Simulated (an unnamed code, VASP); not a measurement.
# IrPd2 (Pd-Ir-Pd stack, (111) layers): VASP beside the unnamed code, part 2 of 2

Aim: how closely do two programs agree when they are given the same cell, functional and k mesh? Of the first pair: The structure shown is the start of the unnamed-code relaxation below; VASP solves that cell, so the two are compared at the walk's first step.

VASP 6.6.1 and the unnamed code.

So far. Step 4 (Side by side): The forces differ by 1.0 meV/Å r.m.s., which is 0.7 % of the r.m.s. force of 0.150 eV/Å (both taken over all components). Where the cell holds vacuum, a pressure given here is an average over it and none of the material. Step 5 (unnamed code: relaxation, PBE): This is the run of step 2 again, met here at its other cell.

## (6) VASP: single point, PBE, relaxed cell, pair 2

Level of this step: PBE; plane waves and PAW (Pd, Ir) (VASP).

The same cell, functional, mesh and smearing now go to VASP, with its own data sets.

File INCAR:

```
SYSTEM = IrPd2
PREC = Accurate
ENCUT = 400
EDIFF = 1E-06
NELM = 120
ISMEAR = 0
SIGMA = 0.1
LREAL = .FALSE.
ALGO = Normal
GGA = PE
NBANDS = 20
LASPH = .TRUE.
LORBIT = 11
LWAVE = .FALSE.
LCHARG = .FALSE.
ISIF = 2
LDIPOL = .TRUE.
IDIPOL = 3
DIPOL = 0.5 0.5 0.236
LVHAR = .TRUE.
GGA_COMPAT = .FALSE.
NELMDL = -8
KPAR = 2
```

File POSCAR:

```
IrPd2
1.0
    2.7227645856      0.0000028947      0.0000000000
   -1.3613847997      2.3579818523      0.0000000000
    0.0000000000      0.0000000000     32.6681001532
Pd Ir
2 1
Direct
    0.0000000000      0.0000000000      0.1671460658
    0.6666666667      0.3333333333      0.3053041204
    0.3333333333      0.6666666667      0.2362250931
```

File KPOINTS:

```
Automatic mesh
0
Gamma
12 12 1
0 0 0
```

Potentials, in the order of the species: Pd and Ir (PBE family, release 64).

Started as:

```bash
$ mpirun -np 2 vasp_std
```

Numbers of over 12 decimals in the logs are rounded to 6 here.

The log of the run:

```text
[... set-up lines as in an earlier step ...]
 entering main loop
       N       E                     dE             d eps       ncg     rms          rms(c)
DAV:   1     0.192630415688E+03    0.19263E+03   -0.96380E+03   760   0.907E+02
DAV:   2    -0.773831782635E+01   -0.20037E+03   -0.19012E+03  1060   0.254E+02
DAV:   3    -0.186315573455E+02   -0.10893E+02   -0.99840E+01   916   0.602E+01
DAV:   4    -0.191252731977E+02   -0.49372E+00   -0.44715E+00   996   0.108E+01
[...]
DAV:  25    -0.179138036405E+02   -0.30254E-05   -0.13295E-07   508   0.101E-03    0.462E-04
DAV:  26    -0.179138052717E+02   -0.16312E-05   -0.49268E-08   512   0.110E-03    0.584E-04
DAV:  27    -0.179138061190E+02   -0.84729E-06   -0.34462E-08   484   0.945E-04
   1 F= -.17913806E+02 E0= -.17903616E+02  d E =-.203804E-01
```

Parts of OUTCAR (step 6):

```text
  Total       -0.0915320     -0.0915320     -0.0974999      0.0000000     -0.0000000     -0.0000000
  in kB       -0.6992121     -0.6992121     -0.7448009      0.0000000     -0.0000000     -0.0000000
  external PRESSURE =      -0.7144084 kB  Pullay stress =       0.0000000 kB

 POSITION                                       TOTAL-FORCE (eV/Angst)
 -----------------------------------------------------------------------------------
      0.00000      0.00000      5.46034         0.000000     -0.000000     -0.001328
      1.36138      0.78600      9.97371        -0.000000      0.000000      0.001328
     -0.00000      1.57199      7.71703         0.000000      0.000000     -0.000000
 -----------------------------------------------------------------------------------
    total drift:                                0.000000      0.000000      0.000162

  FREE ENERGIE OF THE ION-ELECTRON SYSTEM (eV)
  ---------------------------------------------------
  free  energy   TOTEN  =       -17.9138061190 eV

  energy  without entropy=      -17.8934256869  energy(sigma->0) =      -17.90361590

[... 1 part as in an earlier step ...]

[... 2 further parts left out ...]
[key lines of the parts left out:]
E-fermi :  -1.9348
```

The run ends at a pressure of -0.07 GPa, with forces up to 0.0013 eV/Å.

## (7) Differences

What differs besides the data sets and the points named for the pairs above, as far as they apply: the data sets hold 53 valence electrons in the unnamed code (on its PAW soft_1 files) and 29 in VASP. Total energies have different zeros and are not compared.

Where the cell holds vacuum, a pressure given here is an average over it and none of the material.

## (8) the unnamed code: zone-centre phonons, PBE

Second derivatives magnify differences that forces hide, and they need a tight electronic threshold.

The cell is taken from a series of runs on this material, whose earlier steps may have relaxed, scaled, displaced or heated it; both programs get it as it stands.

File input.yaml:

```yaml
crystal:
  lattice:
    - [2.723033805, 2.895e-06, 0.0]
    - [-1.3615194096, 2.358215003, 0.0]
    - [0.0, 0.0, 32.6681001532]
  atoms:
    - { symbol: Pd, position: [0.0, 0.0, 0.167193955] }
    - { symbol: Ir, position: [0.3333333333, 0.6666666667, 0.2362250931] }
    - { symbol: Pd, position: [0.6666666667, 0.3333333333, 0.3052562312] }
  periodic: [true, true, false]
kpoints:
  mp_grid: { grid: [6, 6, 1] }
hamiltonian:
  xc: pbe
  pseudopotentials: { kind: paw, paw: { folder: soft_1 } }
scf:
  occupations: { method: methfessel_paxton, width: 0.2 }
output:
  eigenvalues: true
phonons:
  method: dfpt
  qmesh: [2, 2, 1]
  temperatures: { t_max: 1000, t_step: 50 }
  qpath:
    path:
      - [0.0, 0.0, 0.0]
      - [0.5, 0.0, 0.0]
      - [0.33333333, 0.33333333, 0.0]
      - [0.0, 0.0, 0.0]
    npoints: 10
```

Started as:

```bash
$ dft run input.yaml --threads 4 --pin off --max-ram 12288MiB --backend cpu --events-out ev --progress --plain --runs-dir out
```

The log of the run:

```text
[...]
largest difference from the sums on the solved wave vectors: F 1.49e-1 eV, S 2.01e-4 and C_V 5.23e-5 eV/K
  zero-point energy: 0.068291 eV/cell   skipped modes (ω ≤ 0): 63, of them read as no rigid motion or as one in doubt: 60 (8.920e-1 modes/cell left out, lowest -79.73 cm⁻¹)   left out of the sums: 9.96e-2 of the cell's modes: C_V's classical limit lies that fraction below 3 k_B per atom; for a crystal, a wire or a layer, F and S can be off by more, and a phonons.interpolated_qmesh denser along its periods is the remedy for the sampling
[key lines of the parts left out:]
SCF converged after 16 iterations
Free energy (F): -25881.277796 eV
Fermi energy:    -5.005627 eV
```

Elapsed: 62 s, on 4 threads of Arm Neoverse V2, shared host; peak memory 0.92 GiB.

## (9) VASP: zone-centre phonons, PBE

The same cell, functional, mesh and smearing now go to VASP, with its own data sets.

INCAR, as its differences from that of step 6:

```diff
@@ -2,7 +2,7 @@
 PREC = Accurate
-ENCUT = 400
-EDIFF = 1E-06
+ENCUT = 500
+EDIFF = 1E-08
 NELM = 120
-ISMEAR = 0
-SIGMA = 0.1
+ISMEAR = 1
+SIGMA = 0.2
 LREAL = .FALSE.
@@ -20,2 +20,3 @@
 LVHAR = .TRUE.
+IBRION = 8
 GGA_COMPAT = .FALSE.
```

File POSCAR:

```
IrPd2
1.0
    2.7230338050      0.0000028950      0.0000000000
   -1.3615194096      2.3582150030      0.0000000000
    0.0000000000      0.0000000000     32.6681001532
Pd Ir
2 1
Direct
    0.0000000000      0.0000000000      0.1671939550
    0.6666666667      0.3333333333      0.3052562312
    0.3333333333      0.6666666667      0.2362250931
```

File KPOINTS:

```
Automatic mesh
0
Gamma
6 6 1
0 0 0
```

Started as:

```bash
$ mpirun -np 2 vasp_std
```

The log of the run:

```text
[... set-up lines as in an earlier step ...]
 entering main loop
       N       E                     dE             d eps       ncg     rms          rms(c)
DAV:   1     0.213405958686E+03    0.21341E+03   -0.10685E+04   280   0.108E+03
DAV:   2    -0.722547310435E+01   -0.22063E+03   -0.21011E+03   376   0.269E+02
DAV:   3    -0.188186910604E+02   -0.11593E+02   -0.10852E+02   340   0.641E+01
DAV:   4    -0.191703735809E+02   -0.35168E+00   -0.29458E+00   356   0.105E+01
[...]
DAV:  30    -0.179308479251E+02   -0.52314E-07   -0.33669E-10   192   0.983E-05    0.351E-05
DAV:  31    -0.179308479900E+02   -0.64848E-07   -0.52868E-10   184   0.818E-05    0.383E-05
DAV:  32    -0.179308479970E+02   -0.70609E-08   -0.38127E-11   180   0.525E-05
   1 F= -.17930848E+02 E0= -.17932555E+02  d E =0.511982E-02
 Linear response reoptimize wavefunctions to high precision
DAV:   1    -0.179308480026E+02   -0.55461E-08   -0.61159E-12   164   0.268E-05
DAV:   2    -0.179308480025E+02    0.21828E-10    0.17359E-11   184   0.130E-05
 Linear response DOF=           4
 Linear response progress:
[...]
RMM:  15    -0.167192048617E+00   -0.14581E-07   -0.24572E-10   712   0.323E-06    0.135E-06
RMM:  16    -0.167192062033E+00   -0.13415E-07   -0.78030E-10   701   0.293E-06    0.153E-07
RMM:  17    -0.167192061392E+00    0.64038E-09   -0.27565E-10   359   0.154E-06    0.795E-08
 first order change of Fermi-energy   0.77734E-03
 force on displaced ion       3 direction 1 :  -3.195  -0.000   0.000
 Linear response progress:
  Degree of freedom:   4/  4
       N       E                     dE             d eps       ncg     rms          rms(c)
RMM:   1    -0.428857239980E+00   -0.42886E+00    0.96244E-01   793   0.677E+00
RMM:   2    -0.464688911086E+00   -0.35832E-01   -0.26166E-01   415   0.250E+00    0.417E+00
RMM:   3    -0.191226622765E+02   -0.18658E+02   -0.45988E+00   622   0.115E+01    0.475E+01
RMM:   4    -0.403384294202E+00    0.18719E+02   -0.37922E+00   671   0.102E+01    0.329E+00
[...]
RMM:  22    -0.246307939671E+00    0.22940E-06    0.22341E-08   461   0.235E-05    0.357E-06
RMM:  23    -0.246307884189E+00    0.55482E-07    0.19454E-09   409   0.864E-06    0.116E-06
RMM:  24    -0.246307886183E+00   -0.19938E-08    0.17909E-10   388   0.399E-06    0.485E-07
 first order change of Fermi-energy   0.17139E+00
 force on displaced ion       3 direction 3 :  -0.000  -0.000 -13.772
 Linear response finished
```

Parts of OUTCAR (step 9):

```text
  Total        0.0826889      0.0826889     -0.1403366      0.0000000     -0.0000000      0.0000000
  in kB        0.6315349      0.6315349     -1.0718180      0.0000000     -0.0000000      0.0000000
  external PRESSURE =       0.0637506 kB  Pullay stress =       0.0000000 kB

 POSITION                                       TOTAL-FORCE (eV/Angst)
 -----------------------------------------------------------------------------------
      0.00000      0.00000      5.46191         0.000000     -0.000000      0.026259
      1.36152      0.78607      9.97214        -0.000000      0.000000     -0.026259
     -0.00000      1.57214      7.71703         0.000000      0.000000     -0.000000
 -----------------------------------------------------------------------------------
    total drift:                               -0.000000     -0.000000     -0.000027

[... 2 further parts left out ...]
```

Energies printed during the response cycles are not total energies of the cell.

## (10) Differences

What differs besides the data sets and the points named for the pairs above, as far as they apply: VASP's run holds the zone centre alone; the data sets hold 53 valence electrons in the unnamed code (on its PAW soft_1 files) and 29 in VASP; the cutoff is 420 eV in the unnamed code and 500 eV in VASP. Total energies have different zeros and are not compared.

Compared:

| quantity | unnamed code | VASP | difference |
| --- | --- | --- | --- |
| frequency 1 of the sorted lists (cm⁻¹) | 0.0 | -39.3 | +39.3 |

That frequency is where the two lists differ most. Here are all the zone-centre modes by rising frequency (cm⁻¹; imaginary ones negative). Three are rigid translations and should lie at zero:

| program | modes |
| --- | --- |
| unnamed code | 0.0, 0.0, 0.0, 61.0, 61.0, 93.0, 93.0, 123.2, 170.8 |
| VASP | -39.3, -0.1, -0.1, 60.6, 60.6, 92.7, 92.7, 123.2, 162.7 |

Not compared: the zone-centre modes one by one (VASP has an acoustic mode far from zero). Where the cell holds vacuum, a pressure given here is an average over it and none of the material.

## (11) Outcome

```json
{
  "r.m.s. force difference (single point, PBE, start cell, pair 1)": "1.0 meV/Å",
  "r.m.s. force difference (single point, PBE, relaxed cell, pair 2)": "0.46 meV/Å",
  "difference in frequency 1 of the sorted lists (zone-centre phonons, PBE)": "39 cm⁻¹"
}
```

In words: The r.m.s. force difference is 1.0 meV/Å (single point, PBE, start cell, pair 1), within the 12 meV/Å picked in this series as the mark of a large difference. The data sets hold unlike numbers of valence electrons (53 in the unnamed code and 29 in VASP), so part of the differences may come from the potentials. What causes the difference of the zone-centre phonons, PBE pair stays open here. 1 further pair of this series is not shown here. Such differences can come from data sets, numerical settings and the points named under the comparisons, not from the functional's error against experiment.

## Rerun: the dipole correction in a response run

The input of VASP's phonon run in step 9 combines linear response (IBRION = 8) with the dipole correction (LDIPOL). VASP doesn't warn of that, but in this version the combination can spoil the modes that move atoms along the normal. The modes show it: a free slab can be moved in any direction at no cost, so three of them must be zero, yet only two lie within 10 cm⁻¹ of zero.

The rerun leaves the dipole correction out. Changes to INCAR:

```diff
-LDIPOL = .TRUE.
-IDIPOL = 3
-DIPOL = 0.5 0.5 0.236
-LVHAR = .TRUE.
```

Before and after:

| run | LDIPOL |
| --- | --- |
| first run | on |
| rerun | off |
| finite displacements | on |

The modes in cm⁻¹, with imaginary ones negative and each column sorted, so that a row need not be the same vibration throughout:

| no. | first run | rerun | finite displacements | unnamed code, unchanged |
| --- | --- | --- | --- | --- |
| 1 | -39.3 | -0.2 | -0.1 | 0.0 |
| 2 | -0.1 | -0.1 | -0.1 | 0.0 |
| 3 | -0.1 | -0.1 | 0.0 | 0.0 |
| 4 | 60.6 | 60.6 | 60.6 | 61.0 |
| 5 | 60.6 | 60.6 | 60.6 | 61.0 |
| 6 | 92.7 | 92.7 | 92.6 | 93.0 |
| 7 | 92.7 | 92.7 | 92.6 | 93.0 |
| 8 | 123.2 | 123.7 | 123.4 | 123.2 |
| 9 | 162.7 | 170.6 | 170.6 | 170.8 |

Finite displacements (IBRION = 6) are an independent check, and do work with the dipole correction. Row by row, the rerun and that check differ by at most 0.3 cm⁻¹. The first run was on 2 MPI ranks of Intel Xeon Platinum 8488C (Sapphire Rapids), shared host. The new runs used another build of VASP 6.6.1, on 2 MPI ranks of AMD EPYC (Zen 4) in a virtual machine, shared host.

Row by row, the first run and the rerun differ most at no. 1 (-39.3 against -0.2 cm⁻¹) and no. 9 (162.7 against 170.6 cm⁻¹). Row by row, the rerun and the unnamed code differ by at most 0.5 cm⁻¹. These values supersede the first ones. Other numbers and conclusions above still rest on the first settings, and may be off too.

[Lines on the potential files, build, host, timing and source positions are cut from VASP's logs without a mark.]

[Logs are printed without paths, hosts, clocks, repeated set-up lines and the standing remarks that a program may print on its own settings, such as how far it seeks lower states.]

[Hosts, paths, dates, database ids (printed as entryN), source tags and the programs' standing remarks are cut or masked in the printed files.]

[VASP runs that did not converge can be left out without a line of their own.]
